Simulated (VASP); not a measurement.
# GW-BSE spectrum of CsSnBr3, part 3 of 3

Aim: the optical spectrum of CsSnBr3 with the electron-hole interaction. The cell has space group Pm-3m, a computed entry that need not be the common form of this compound. The start is a computed cell from the Materials Project.

VASP 6.6.1, plane waves and PAW; the level of theory is named at each step.

So far, quasiparticle gap on the mesh (eV): step 4 (G0W0) 1.12.

### 6. Without the electron-hole attraction

This step: BSE on G0W0 on PBE, without the electron-hole attraction; plane waves and PAW (Cs_sv_GW, Sn_d_GW, Br_GW) (VASP 6.6.1).

LADDER = .FALSE. removes the attraction and keeps the local fields, which shows what the attraction does.

Input file INCAR:

```
SYSTEM = CsSnBr3
PREC = Accurate
ENCUT = 300
ISMEAR = 0
SIGMA = 0.01
LREAL = .FALSE.
GGA = PE
NBANDS = 456
ALGO = BSE
NBANDSO = 6
NBANDSV = 6
OMEGAMAX = 25
NEDOS = 1000
CSHIFT = 0.1
PRECFOCK = Fast
LWAVE = .FALSE.
LCHARG = .FALSE.
ENCUTGW = 100
ANTIRES = 0
LADDER = .FALSE.
```

Input file POSCAR:

```
CsSnBr3
1.0
    5.8390056100      0.0000000000      0.0000000000
    0.0000000000      5.8390056100      0.0000000000
    0.0000000000      0.0000000000      5.8390056100
Cs Sn Br
1 1 3
Direct
    0.0000000000      0.0000000000      0.0000000000
    0.5000000000      0.5000000000      0.5000000000
    0.5000000000      0.0000000000      0.5000000000
    0.5000000000      0.5000000000      0.0000000000
    0.0000000000      0.5000000000      0.5000000000
```

Input file KPOINTS:

```
Automatic mesh
0
Gamma
4 4 4
0 0 0
```

The projector-augmented-wave data sets are Cs_sv_GW, Sn_d_GW and Br_GW (PBE family, release 64).

Started as:

```bash
mpirun -np 8 vasp_std
```

The log of the run:

```text
[banner, memory and clock lines left out]
 LDA part: xc-table for (Slater+PW92), standard interpolation
 found WAVECAR, reading the header
 POSCAR, INCAR and KPOINTS ok, starting setup
 FFT: planning ... GRIDC
 FFT: planning ... GRID_SOFT
 FFT: planning ... GRID
 reading WAVECAR
 the WAVECAR file was read successfully
 initial charge from wavefunction
 available memory per node:     35.76 GB, setting MAXMEM to     36619

 Doing            0  frequencies on each core in blocks of            0
 parallelization over k-points
 Using distributed matrix
 Using distributed eigensolver
 allocating two-electron 4 orbital integral table    6    6    6    6
 BSE setting up matrix
 available memory per node:     35.56 GB, setting MAXMEM to     36413
 Calculate matrix elements of the BSE Hamiltonian:
 Workload is divided into blocks of two-electron 4 orbital integrals computed in
  parallel.
 Each block/integral has dimensions  of (   6,   6,   6,   6) orbitals
 Total number of blocks/integrals:                 2080
 Number of spins:                                     1
 Number of kpoints:                                  64
 Spin channel:                                        1
  Number of blocks of unoccupied bands:               1
  Number of blocks of occupied bands:                 1
 Number of rows/columns of blocks:                   64

                                                        Time (sec)
               Integrals                 Ranks       Real         CPU
  [         1 -        512/      2080]     8         0.78        0.00
  [       513 -       1024/      2080]     8         1.49        0.00
  [      1025 -       1536/      2080]     8         2.22        0.00
  [      1537 -       2048/      2080]     8         2.95        0.00
  [      2049 -       2080/      2080]     8         3.04        0.00

[... 7 parts as in an earlier step ...]
```

The job ended after 6.4 s (8 MPI ranks of Intel Xeon 6975P-C (Granite Rapids), shared host; peak memory 3.2 GiB).

From OUTCAR (step 6):

```text
   NELECT =      44.0000    total number of electrons

 E-fermi :   2.3214

[... 8 parts as in an earlier step ...]

[... 2 further parts left out ...]
```

This step gave:

```yaml
lowest_excitation: 1.132 eV
```

The imaginary dielectric function, xx has structure finer than the step of the table below, so its rows give means over 1 eV, whole bins alone (the curve runs from 0 to 25 eV). Peaks (eV: height): 1.1: 38.8, 2.3: 21.7, 2.8: 9.71, 3.4: 15.0, 3.9: 14.2.

From 6 filled and 6 empty bands alone, without any pair above OMEGAMAX = 25 eV, so strength is missing wherever others contribute; lines are broadened by CSHIFT, which also makes the tail under the first line. Table of imaginary dielectric function, xx by photon energy; means over each step:

photon energy (eV), imaginary dielectric function, xx and a bar:
```
        1       10.7 ##############################
        2        6.4 ##################
        3        6.7 ###################
        4        5.6 ################
        5        2.5 #######
        6        1.4 ####
        7        2.1 ######
        8        1.2 ###
        9        2.4 #######
       10        0.4 #
       11        0.0 
       12        0.0 
       13        0.0 
       14        0.0 
       15        0.0 
       16        0.0 
       17        0.0 
       18        0.0 
       19        0.0
```

The lowest excitation lies at 1.132 eV, +136 meV against the Tamm-Dancoff singlet. Peak heights aren't converged with the mesh, least of all at the onset.

### 7. Summary

This step: BSE on G0W0 on PBE; plane waves and PAW (VASP 6.6.1).

No new run; the numbers come from the runs before.

Cost is wall time times ranks on a shared host, for this step alone, without the steps before it. Excitations by level:

| level | first excitation (eV) | cost (core minutes) |
| --- | --- | --- |
| BSE, Tamm-Dancoff | 0.9961 | 1.39 |
| without the electron-hole attraction | 1.132 | 0.85 |
| independent quasiparticles | 1.121 | 0.51 |

### 8. Results

| Property | Result |
| --- | --- |
| BSE, Tamm-Dancoff | lowest vertical excitation 0.996 eV; direct gap 1.121 eV |
| without the electron-hole attraction | lowest vertical excitation 1.132 eV; direct gap 1.121 eV |

The Bethe-Salpeter equation puts the lowest vertical singlet excitation at 0.996 eV, 0.12 eV below the direct gap of 1.121 eV; the states within 10 meV of it carry 100 % of the strength of the strongest such group among the lowest 40 states. The attraction moves the centre of weight of eps2 xx over the computed range by -0.67 eV against the run without the attraction, a shift that holds the same mesh error. The binding energy was not obtained: in a well-screened crystal the exciton spreads over many cells, and on this mesh its distance from the gap is set by the mesh and is far too large. On such a mesh the heights of single peaks aren't converged either. Bands, response cutoff and mesh of the GW step weren't tested in this session. Only the bands set by NBANDSO and NBANDSV form pairs, and any pair above OMEGAMAX = 25 eV is dropped, so the spectrum is that of this window; the window can cut degenerate bands. VASP warned in the GW step that its automatic frequency mesh may not suit quasiparticle energies. Spin-orbit coupling is left out; with Cs, Sn and Br in the cell it can split or shift band edges, by an amount that depends on which atoms form them and isn't tested here. Not tabulated here, as repeats of values shown or as unfit to read for their mesh, reference level or band range: eps2 curves (empty bands); eps1 curves and static values (BSE, empty bands, without the electron-hole attraction); exciton binding energies (BSE); line lists of runs without attraction (without the electron-hole attraction).

### A fault in the set-up: too few frequencies

The run discussed here is from an earlier part, so its input isn't shown above.

One thing was left open. The log of the G0W0 run says:

```text
 -----------------------------------------------------------------------------
|                                                                             |
|           W    W    AA    RRRRR   N    N  II  N    N   GGGG   !!!           |
|           W    W   A  A   R    R  NN   N  II  NN   N  G    G  !!!           |
|           W    W  A    A  R    R  N N  N  II  N N  N  G       !!!           |
|           W WW W  AAAAAA  RRRRR   N  N N  II  N  N N  G  GGG   !            |
|           WW  WW  A    A  R   R   N   NN  II  N   NN  G    G                |
|           W    W  A    A  R    R  N    N  II  N    N   GGGG   !!!           |
|                                                                             |
|     Automatic setting of frequency mesh for GW failed. Frequency mesh       |
|     properly not suitable for determining QP energies. Consider             |
|     increasing number of kpoints.                                           |
|                                                                             |
 -----------------------------------------------------------------------------
```

The input set NOMEGA = 48 and nothing else about the grid, which reaches 185 eV with a spacing of 0.54 eV near 10 eV. Its first step, 0.34 eV, is too large beside a starting gap of 0.50 eV. The warning suggests more k points, but the grid itself can be refined on the same mesh. A coarse grid also brings a wide broadening, because the default CSHIFT goes as OMEGAMAX/NOMEGA, and that shifts the quasiparticle levels.

The rerun takes more frequencies, sets the end of the grid's dense part (OMEGAMAX), and fixes CSHIFT so that grid and broadening can be tested one at a time. After a fresh ground state and empty bands, the GW step runs with these changes:

```diff
-NOMEGA = 48
+NOMEGA = 384
+MAXMEM = 1400
+OMEGAMAX = 30
+CSHIFT = 0.2
```

MAXMEM only caps each rank's memory. The series that tests it:

| run | NOMEGA | OMEGAMAX (eV) | CSHIFT (eV) | spacing near 10 eV (eV) | grid warning | gap (eV) | wall time |
| --- | --- | --- | --- | --- | --- | --- | --- |
| first run | 48 | default | default | 0.54 | yes | 1.121 | 5.4 min |
| the same again | 48 | default | default | 0.54 | yes | 1.121 | 7.1 min |
| test | 192 | 30 | 0.4 | 0.17 | no | 1.100 | 6.7 min |
| test | 192 | 30 | 0.2 | 0.17 | no | 1.039 | 9.3 min |
| rerun | 384 | 30 | 0.2 | 0.15 | no | 1.037 | 12 min |
| test | 384 | 30 | 0.1 | 0.15 | no | 1.010 | 12 min |

Doubling the grid from 192 to 384 points moves the gap by 2 meV, and the warning is gone. By the logs the larger grid is hardly any finer near 10 eV, so it doesn't test the spacing there. Halving the broadening from 0.4 to 0.2 eV moves it by 61 meV, and halving it again by 27 meV. Apart from that spacing, that leaves about 0.06 eV of doubt from the frequency integration. The first run was on 8 MPI ranks of Intel Xeon 6975P-C (Granite Rapids), shared host. The new runs used another build of VASP 6.6.1, on 12 MPI ranks of AMD EPYC (Zen 4) in a virtual machine, shared host.

The Bethe-Salpeter steps read the quasiparticle levels and the screening, so they were run again on the new ones:

| step | lowest excitation, first (eV) | rerun (eV) | below the direct gap, first (eV) | below it, rerun (eV) | wall time |
| --- | --- | --- | --- | --- | --- |
| BSE, Tamm-Dancoff | 0.996 | 0.945 | 0.125 | 0.092 | 10 s → 19 s |
| without the electron-hole attraction | 1.132 | 1.048 | -0.012 | -0.011 | 6.4 s → 14 s |
| independent quasiparticles | 1.121 | 1.037 | 0.000 | 0.000 | 3.8 s → 6.5 s |

The quasiparticle gap on this mesh is 1.04 eV, not 1.12 eV: the first grid put it 0.08 eV (8 %) too high. Anything else that rests on VASP's first quasiparticle levels still carries the first grid's error. Convergence in the bands, the response cutoff and the k mesh is a separate matter, which this test doesn't settle.

[Lines on the potential files, build, host, timing and source positions are cut from VASP's logs without a mark.]

[Logs are printed without paths, hosts, clocks, repeated set-up lines and the standing remarks that a program may print on its own settings, such as how far it seeks lower states.]

[Hosts, paths, dates, database ids (printed as entryN), source tags and the programs' standing remarks are cut or masked in the printed files.]

[Pressures printed for these runs are not shown converged in the cutoff: they can be off by several GPa and have the wrong sign.]

[In band tables of VASP the shares of atoms and orbitals are scaled to a sum of 1 inside the atoms' spheres.]
